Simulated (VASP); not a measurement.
**GW on PbSe (Clausthalite): a test of the settings**

How far does the GW correction to the gap of PbSe (Clausthalite) depend on the settings? The starting structure is a measured crystal structure from the Crystallography Open Database. Cell and atoms stay as given.

Program: VASP 6.6.1. Level of theory: GW on LDA orbitals, with plane waves and PAW data sets made for GW. Results are calculated unless marked as measured.

## Step 1: The starting structure

Symmetry: Fm-3m, No. 225, cubic system. Conventional cell: a = 6.121 Å, b = 6.121 Å, c = 6.121 Å, α = 90.00°, β = 90.00°, γ = 90.00°. Nearest to Pb lie 6 Se at 3.06 Å. Nearest to Se lie 6 Pb at 3.06 Å. Farther neighbours and most contacts between anions are not listed.

Structure file:

```cif
data_structure
_symmetry_space_group_name_H-M 'Fm-3m'
_symmetry_Int_Tables_number 225
_cell_length_a 6.1213
_cell_length_b 6.1213
_cell_length_c 6.1213
_cell_angle_alpha 90.000
_cell_angle_beta 90.000
_cell_angle_gamma 90.000
_cell_volume 229.37
loop_
_atom_site_label
_atom_site_type_symbol
_atom_site_symmetry_multiplicity
_atom_site_Wyckoff_symbol
_atom_site_fract_x
_atom_site_fract_y
_atom_site_fract_z
_atom_site_occupancy
Pb1 Pb 4 a 0.00000 0.00000 0.00000 1
Se1 Se 4 b 0.50000 0.00000 0.00000 1
```

## Step 2: G0W0 (response cutoff 100 eV, 3×3×3 mesh)

It reads the orbitals and their derivatives (WAVECAR and WAVEDER) of a run with the empty bands, which follows a ground-state run; neither is shown.

Contents of INCAR:

```
SYSTEM = PbSe
PREC = Accurate
ENCUT = 300
ISMEAR = 0
SIGMA = 0.01
LREAL = .FALSE.
GGA = CA
NBANDS = 132
ALGO = EVGW0
NELMGW = 1
ENCUTGW = 100
NOMEGA = 40
PRECFOCK = Fast
NBANDSGW = 20
LWAVE = .FALSE.
LCHARG = .FALSE.
```

Contents of POSCAR:

```
PbSe
1.0
    0.0000000000      3.0606500000      3.0606500000
    3.0606500000      0.0000000000      3.0606500000
    3.0606500000      3.0606500000      0.0000000000
Pb Se
1 1
Direct
    0.0000000000      0.0000000000      0.0000000000
    0.5000000000      0.5000000000      0.5000000000
```

Contents of KPOINTS:

```
Automatic mesh
0
Gamma
3 3 3
0 0 0
```

Potentials, in the order of the species: Pb_d_GW and Se_GW (LDA family, release 64).

Started as:

```console
$ mpirun -np 4 vasp_std
```

What it wrote:

```text
[banner, memory and clock lines left out]
running    4 mpi-ranks, on    1 nodes
 distrk:  each k-point on    4 cores,    1 groups
 distr:  one band on    1 cores,    4 groups

 POSCAR found type information on POSCAR PbSe
 POSCAR found :  2 types and       2 ions
|                                                                             |
|           W    W    AA    RRRRR   N    N  II  N    N   GGGG   !!!           |
|           W    W   A  A   R    R  NN   N  II  NN   N  G    G  !!!           |
|           W    W  A    A  R    R  N N  N  II  N N  N  G       !!!           |
|           W WW W  AAAAAA  RRRRR   N  N N  II  N  N N  G  GGG   !            |
|           WW  WW  A    A  R   R   N   NN  II  N   NN  G    G                |
|           W    W  A    A  R    R  N    N  II  N    N   GGGG   !!!           |
|                                                                             |
|     The default for ENCUTGWSOFT is different in this version of VASP.       |
|     please manually set ENCUTGWSOFT =100 in the INCAR file.                 |
|                                                                             |

 LDA part: xc-table for (Slater(with rela. corr.)+CA(PZ))
 , standard interpolation
 found WAVECAR, reading the header
 POSCAR, INCAR and KPOINTS ok, starting setup
 FFT: planning ... GRIDC
 FFT: planning ... GRID_SOFT
 FFT: planning ... GRID
 reading WAVECAR
 the WAVECAR file was read successfully
 initial charge from wavefunction
 available memory per node:    118.80 GB, setting MAXMEM to    121648

 The Fermi energy was updated, please check that it is located mid-gap
 values below the HOMO (VB) or above the LUMO (CB) will cause erroneous energies
 E-fermi :   3.3063

 calculate exact exchange contribution
 the WAVEDER file was read successfully
|                                                                             |
|           W    W    AA    RRRRR   N    N  II  N    N   GGGG   !!!           |
|           W    W   A  A   R    R  NN   N  II  NN   N  G    G  !!!           |
|           W    W  A    A  R    R  N N  N  II  N N  N  G       !!!           |
|           W WW W  AAAAAA  RRRRR   N  N N  II  N  N N  G  GGG   !            |
|           WW  WW  A    A  R   R   N   NN  II  N   NN  G    G                |
|           W    W  A    A  R    R  N    N  II  N    N   GGGG   !!!           |
|                                                                             |
|     Automatic setting of frequency mesh for GW failed. Frequency mesh       |
|     properly not suitable for determining QP energies. Consider             |
|     increasing number of kpoints.                                           |
|                                                                             |

energies w=
    0.000    0.000    2.353    0.000    4.693    0.000    7.009    0.000
    9.292    0.000   11.533    0.000   13.730    0.000   15.880    0.000
   17.985    0.000   20.047    0.000   22.072    0.000   24.067    0.000
   26.038    0.000   27.994    0.000   29.946    0.000   31.902    0.000
   33.875    0.000   35.878    0.000   37.922    0.000   40.024    0.000
   42.201    0.000   44.472    0.000   46.861    0.000   49.394    0.000
   52.104    0.000   55.030    0.000   58.221    0.000   61.739    0.000
   65.663    0.000   70.092    0.000   75.163    0.000   81.058    0.000
   88.028    0.000   96.435    0.000  106.810    0.000  119.970    0.000
  137.237    0.000  160.899    0.000  195.282    0.000  249.675    0.000
 responsefunction array rank=     140
 LDA part: xc-table for (Slater(with rela. corr.)+CA(PZ))
 , standard interpolation

 min. memory requirement per mpi rank     78.8 MB, per node    315.4 MB

 allocating  10 responsefunctions rank=   140
 shmem allocating  40 responsefunctions rank=   140
 response function shared by NCSHMEM nodes    1
 Doing           10  frequencies on each core in blocks of           40
NQ=   1    0.0000    0.0000    0.0000,
|.........|.........|.........|.........|.........|.........|.........|.........
 performed         92000 updates of chi_q(r,r)
 total number of BLAS operations         13.96 Gflops
NQ=   2    0.3333    0.0000    0.0000,
|.........|.........|.........|.........|.........|.........|.........|.........
 performed        285000 updates of chi_q(r,r)
 total number of BLAS operations         43.42 Gflops
NQ=   3    0.3333    0.3333    0.0000,
|.........|.........|.........|.........|.........|.........|.........|.........
 performed        457000 updates of chi_q(r,r)
 total number of BLAS operations         66.34 Gflops
NQ=   4   -0.3333    0.3333    0.0000,
|.........|.........|.........|.........|.........|.........|.........|.........
 performed        660000 updates of chi_q(r,r)
 total number of BLAS operations         92.23 Gflops
 resolving degeneracies of screened two electron integrals

 calculate QP shifts <psi_nk| G(iteration)W_0 |psi_nk>: iteration 1
 entering main loop
```

Run time: 18 s. Hardware: 4 MPI ranks of AMD EPYC 7R43, shared host; peak memory 0.48 GiB.

Lines that name or quote the potential files are left out of all logs, and their timing lines are given in words.

OUTCAR, selected parts (step 2):

```text
ion  position               nearest neighbor table
   1  0.000  0.000  0.000-
   2  0.500  0.500  0.500-

  LATTYP: Found a face centered cubic cell.
 ALAT       =     6.1213000000

 Subroutine GETGRP returns: Found 48 space group operations
 (whereof 48 operations were pure point group operations)

The static configuration has the point symmetry O_h .

 Found      4 irreducible k-points:

   k-points           NKPTS =      4   k-points in BZ     NKDIM =     27   number of bands    NBANDS=    132

   dimension x,y,z NGX =    24 NGY =   24 NGZ =   24
   dimension x,y,z NGXF=    48 NGYF=   48 NGZF=   48

   ENCUT  =  300.0 eV  22.05 Ry    4.70 a.u.   6.11  6.11  6.11*2*pi/ulx,y,z

   NELECT =      22.0000    total number of electrons

  energy-cutoff  :      300.00
  volume of cell :       57.34
      direct lattice vectors                 reciprocal lattice vectors
     0.000000000  3.060650000  3.060650000    -0.163363991  0.163363991  0.163363991
     3.060650000  0.000000000  3.060650000     0.163363991 -0.163363991  0.163363991
     3.060650000  3.060650000  0.000000000     0.163363991  0.163363991 -0.163363991

 k-points in reciprocal lattice and weights: Automatic mesh
   0.00000000  0.00000000  0.00000000       0.037
   0.33333333  0.00000000  0.00000000       0.296
   0.33333333  0.33333333  0.00000000       0.222
  -0.33333333  0.33333333  0.00000000       0.444

 E-fermi :   3.3063

 QP shifts <psi_nk| G(iteration)W_0 |psi_nk>: iteration 1
 for sc-GW calculations column KS-energies equals QP-energies in previous step
 and V_xc(KS)=  KS-energies - (<T + V_ion + V_H > + <T+V_H+V_ion>^1  + <V_x>^1)
 k-point   1 :       0.0000    0.0000    0.0000
  band No.  KS-energies  QP-energies   sigma(KS)   V_xc(KS)     V^pw_x(r,r')   Z            occupation Imag(sigma)
    ...
      8      -3.3528      -4.8719     -14.4391     -12.6216     -16.0985       0.8358       2.0000       0.9330
      9       1.1525       0.2347     -12.8762     -11.7650     -14.3520       0.8260       2.0000       0.7164
     10       1.1525       0.2347     -12.8762     -11.7650     -14.3520       0.8260       2.0000       0.7164
     11       1.1525       0.2347     -12.8762     -11.7650     -14.3520       0.8260       2.0000       0.7164
     12       7.6405       8.5343      -9.5194     -10.5568      -5.8578       0.8616       0.0000      -0.9281
     13       7.6405       8.5343      -9.5194     -10.5568      -5.8578       0.8616       0.0000      -0.9281
     14       7.6405       8.5343      -9.5194     -10.5568      -5.8578       0.8616       0.0000      -0.9281
     15       9.5256      10.2033      -7.6850      -8.4739      -4.0410       0.8591       0.0000      -0.8185
    ...

 k-point   2 :       0.3333    0.0000    0.0000
  band No.  KS-energies  QP-energies   sigma(KS)   V_xc(KS)     V^pw_x(r,r')   Z            occupation Imag(sigma)
    ...
      8      -5.1905      -7.1164     -13.9598     -11.6765     -16.3331       0.8435       2.0000       1.2591
      9       1.4307       0.4805     -12.9021     -11.7494     -14.2479       0.8243       2.0000       0.6537
     10       1.4307       0.4805     -12.9021     -11.7494     -14.2479       0.8243       2.0000       0.6537
     11       2.3256       1.5408     -12.4239     -11.4827     -12.8633       0.8339       2.0000       0.4195
     12       4.2870       4.8655      -9.4850     -10.1651      -6.7701       0.8505       0.0000      -0.5254
     13       5.2353       5.8204      -9.3131      -9.9981      -6.3720       0.8541       0.0000      -0.6222
     14       5.2353       5.8204      -9.3131      -9.9981      -6.3720       0.8541       0.0000      -0.6222
     15      10.0274      10.9122      -7.3124      -8.3375      -3.4819       0.8632       0.0000      -0.9175
    ...

 k-point   3 :       0.3333    0.3333    0.0000
  band No.  KS-energies  QP-energies   sigma(KS)   V_xc(KS)     V^pw_x(r,r')   Z            occupation Imag(sigma)
    ...
      8      -4.5786      -6.4274     -14.1333     -11.9315     -16.1731       0.8397       2.0000       1.1055
      9      -0.1656      -1.3122     -11.9814     -10.6138     -13.1697       0.8385       2.0000       0.6770
     10       0.0903      -0.9980     -12.4155     -11.1075     -14.0547       0.8321       2.0000       0.8080
     11       0.0903      -0.9980     -12.4155     -11.1075     -14.0547       0.8321       2.0000       0.8080
     12       6.8664       7.7891     -10.3266     -11.4165      -7.2942       0.8465       0.0000      -0.6887
     13       7.0466       7.5789      -7.1871      -7.8047      -3.8598       0.8619       0.0000      -0.7061
     14       8.0451       9.0847      -9.7772     -10.9894      -6.1589       0.8577       0.0000      -0.9237
     15       8.0451       9.0847      -9.7772     -10.9894      -6.1589       0.8577       0.0000      -0.9237
    ...

 k-point   4 :      -0.3333    0.3333    0.0000
  band No.  KS-energies  QP-energies   sigma(KS)   V_xc(KS)     V^pw_x(r,r')   Z            occupation Imag(sigma)
    ...
      8      -5.2806      -7.3385     -13.9012     -11.4694     -16.1016       0.8463       2.0000       1.2045
      9      -1.2724      -2.5693     -11.8768     -10.3400     -13.7683       0.8439       2.0000       0.9502
     10       0.6562      -0.3769     -12.4436     -11.1986     -13.8301       0.8297       2.0000       0.6918
     11       1.1101       0.1382     -12.1794     -11.0158     -12.9602       0.8353       2.0000       0.5285
     12       5.6437       6.4101      -9.8872     -10.7915      -7.0238       0.8475       0.0000      -0.5973
     13       6.2241       6.9317      -9.9461     -10.7781      -6.9516       0.8506       0.0000      -0.6627
     14       8.0239       9.1608      -9.6550     -10.9893      -6.1385       0.8521       0.0000      -0.8699
     15       9.8014      10.5887      -7.6366      -8.5484      -3.8595       0.8635       0.0000      -0.8896
    ...
```

G0W0 (response cutoff 100 eV, 3×3×3 mesh): the quasiparticle gap on this mesh is 3.325 eV, +1.363 eV from the LDA gap on the same points, with 132 bands.

## Step 3: G0W0 (response cutoff 160 eV, 3×3×3 mesh)

It reads the orbitals and their derivatives (WAVECAR and WAVEDER) of a run with the empty bands, which follows a ground-state run; neither is shown.

INCAR, as its differences from that of step 2:

```diff
@@ -7,6 +7,6 @@
 GGA = CA
-NBANDS = 132
+NBANDS = 264
 ALGO = EVGW0
 NELMGW = 1
-ENCUTGW = 100
+ENCUTGW = 160
 NOMEGA = 40
```

POSCAR is that of step 2.

KPOINTS is that of step 2.

Started as:

```console
$ mpirun -np 4 vasp_std
```

What it wrote:

```text
[banner, memory and clock lines left out]
running    4 mpi-ranks, on    1 nodes
[...]
|                                                                             |
|           W    W    AA    RRRRR   N    N  II  N    N   GGGG   !!!           |
|           W    W   A  A   R    R  NN   N  II  NN   N  G    G  !!!           |
|           W    W  A    A  R    R  N N  N  II  N N  N  G       !!!           |
|           W WW W  AAAAAA  RRRRR   N  N N  II  N  N N  G  GGG   !            |
|           WW  WW  A    A  R   R   N   NN  II  N   NN  G    G                |
|           W    W  A    A  R    R  N    N  II  N    N   GGGG   !!!           |
|                                                                             |
|     The default for ENCUTGWSOFT is different in this version of VASP.       |
|     please manually set ENCUTGWSOFT =160 in the INCAR file.                 |
|                                                                             |

 LDA part: xc-table for (Slater(with rela. corr.)+CA(PZ))
[...]
min. memory requirement per mpi rank    135.2 MB, per node    541.0 MB

 allocating  10 responsefunctions rank=   268
 shmem allocating  40 responsefunctions rank=   268
 response function shared by NCSHMEM nodes    1
 Doing           10  frequencies on each core in blocks of           40
NQ=   1    0.0000    0.0000    0.0000,
|.........|.........|.........|.........|.........|.........|.........|.........
 performed        192000 updates of chi_q(r,r)
 total number of BLAS operations        103.32 Gflops
NQ=   2    0.3333    0.0000    0.0000,
|.........|.........|.........|.........|.........|.........|.........|.........
 performed        585000 updates of chi_q(r,r)
 total number of BLAS operations        309.45 Gflops
NQ=   3    0.3333    0.3333    0.0000,
|.........|.........|.........|.........|.........|.........|.........|.........
 performed        935000 updates of chi_q(r,r)
 total number of BLAS operations        508.09 Gflops
NQ=   4   -0.3333    0.3333    0.0000,
|.........|.........|.........|.........|.........|.........|.........|.........
 performed       1349000 updates of chi_q(r,r)
 total number of BLAS operations        746.13 Gflops
 resolving degeneracies of screened two electron integrals

 calculate QP shifts <psi_nk| G(iteration)W_0 |psi_nk>: iteration 1
 entering main loop
[key lines of the parts left out:]
E-fermi :   3.3063
```

Elapsed: 38 s, on 4 MPI ranks; peak memory 0.7 GiB.

OUTCAR, selected parts (step 3):

```text
 QP shifts <psi_nk| G(iteration)W_0 |psi_nk>: iteration 1
 for sc-GW calculations column KS-energies equals QP-energies in previous step
 and V_xc(KS)=  KS-energies - (<T + V_ion + V_H > + <T+V_H+V_ion>^1  + <V_x>^1)
 k-point   1 :       0.0000    0.0000    0.0000
  band No.  KS-energies  QP-energies   sigma(KS)   V_xc(KS)     V^pw_x(r,r')   Z            occupation Imag(sigma)
    ...
      8      -3.3528      -5.1020     -14.7162     -12.6216     -16.0985       0.8351       2.0000       0.9266
      9       1.1525       0.0424     -13.1102     -11.7650     -14.3520       0.8252       2.0000       0.7103
     10       1.1525       0.0424     -13.1102     -11.7650     -14.3520       0.8252       2.0000       0.7103
     11       1.1525       0.0424     -13.1102     -11.7650     -14.3520       0.8252       2.0000       0.7103
     12       7.6405       8.3295      -9.7564     -10.5568      -5.8578       0.8607       0.0000      -0.9322
     13       7.6405       8.3295      -9.7564     -10.5568      -5.8578       0.8607       0.0000      -0.9322
     14       7.6405       8.3295      -9.7564     -10.5568      -5.8578       0.8607       0.0000      -0.9322
     15       9.5256      10.1204      -7.7816      -8.4739      -4.0410       0.8592       0.0000      -0.8199
    ...

[... 1 part as in an earlier step ...]

[... 2 further parts left out ...]
[key lines of the parts left out:]
E-fermi :   3.3063
```

G0W0 (response cutoff 160 eV, 3×3×3 mesh): the quasiparticle gap on this mesh is 3.357 eV, +1.396 eV from the LDA gap on the same points, with 264 bands.

## Rerun on a finer frequency grid

The log of the run of step 2 flags a fault:

```text
 -----------------------------------------------------------------------------
|                                                                             |
|           W    W    AA    RRRRR   N    N  II  N    N   GGGG   !!!           |
|           W    W   A  A   R    R  NN   N  II  NN   N  G    G  !!!           |
|           W    W  A    A  R    R  N N  N  II  N N  N  G       !!!           |
|           W WW W  AAAAAA  RRRRR   N  N N  II  N  N N  G  GGG   !            |
|           WW  WW  A    A  R   R   N   NN  II  N   NN  G    G                |
|           W    W  A    A  R    R  N    N  II  N    N   GGGG   !!!           |
|                                                                             |
|     Automatic setting of frequency mesh for GW failed. Frequency mesh       |
|     properly not suitable for determining QP energies. Consider             |
|     increasing number of kpoints.                                           |
|                                                                             |
 -----------------------------------------------------------------------------
```

The input set NOMEGA = 40 and nothing else about the grid, which reaches 250 eV with a spacing of 2.24 eV near 10 eV. Its first step, 2.35 eV, is too large beside a starting gap of 1.96 eV. The warning suggests more k points, but the grid itself can be refined on the same mesh. A coarse grid also brings a wide broadening, because the default CSHIFT goes as OMEGAMAX/NOMEGA, and that shifts the quasiparticle levels.

The cure is more frequencies, with the end of the grid's dense part (OMEGAMAX) set by hand. CSHIFT is fixed as well, or the broadening would change with every grid. After a fresh ground state and empty bands, the GW step runs with these changes:

```diff
-NOMEGA = 40
+NOMEGA = 384
+MAXMEM = 1400
+OMEGAMAX = 30
+CSHIFT = 0.2
```

MAXMEM only caps each rank's memory. Started by `mpirun -np 4 vasp_std`, it gives these band edges in OUTCAR:

```text
 k-point   2 :       0.3333    0.0000    0.0000
  band No.  KS-energies  QP-energies   sigma(KS)   V_xc(KS)     V^pw_x(r,r')   Z            occupation Imag(sigma)
    ...
     11       2.3256       1.9243     -12.0185     -11.4827     -12.8633       0.7491       2.0000       0.0287
     12       4.2870       4.3563     -10.0741     -10.1651      -6.7701       0.7620       0.0000      -0.0410
```

All runs of the test:

| run | NOMEGA | OMEGAMAX (eV) | CSHIFT (eV) | spacing near 10 eV (eV) | grid warning | gap (eV) | wall time |
| --- | --- | --- | --- | --- | --- | --- | --- |
| first run | 40 | default | default | 2.24 | yes | 3.325 | 18 s |
| the same again | 40 | default | default | 2.24 | yes | 3.325 | 15 s |
| test | 192 | 30 | 0.4 | 0.30 | no | 2.445 | 16 s |
| test | 192 | 30 | 0.2 | 0.30 | no | 2.435 | 18 s |
| rerun | 384 | 30 | 0.2 | 0.15 | no | 2.432 | 23 s |

Doubling the grid from 192 to 384 points moves the gap by 3 meV, and the warning is gone. Halving the broadening from 0.4 to 0.2 eV moves it by 10 meV. So the frequency integration is now good to about 0.02 eV. The first run was on 4 MPI ranks of AMD EPYC 7R43 (Zen 3), shared host. The new runs used another build of VASP 6.6.1, on 4 MPI ranks of AMD EPYC (Zen 3) in a virtual machine, shared host.

Each of these GW runs was repeated in this way:

| run | first gap (eV) | rerun (eV) | change (eV) | NOMEGA | last doubling (eV) | wall time, on various hosts |
| --- | --- | --- | --- | --- | --- | --- |
| G0W0 on LDA, 132 bands, ENCUTGW 100 eV (step 2) | 3.325 | 2.432 | -0.893 | 40 → 384 | -0.003 | 18 s (4 ranks) → 23 s (4 ranks) |
| G0W0 on LDA, 264 bands, ENCUTGW 160 eV (step 3) | 3.357 | 2.466 | -0.891 | 40 → 384 | -0.002 | 38 s (4 ranks) → 2.1 min (8 ranks) |

The coarse grids put every gap about 0.89 eV too high. The reruns' values replace them. Differences between these gaps change by up to 0.001 eV. Any other number above that rests on the quasiparticle levels is still that of the coarse grid. The reruns keep the bands, response cutoff and k mesh of the first, so they say nothing about convergence in those.

[end of part 1 of 2]

[Lines on the potential files, build, host, timing and source positions are cut from VASP's logs without a mark.]

[Logs are printed without paths, hosts, clocks, repeated set-up lines and the standing remarks that a program may print on its own settings, such as how far it seeks lower states.]

[Hosts, paths, dates, database ids (printed as entryN), source tags and the programs' standing remarks are cut or masked in the printed files.]
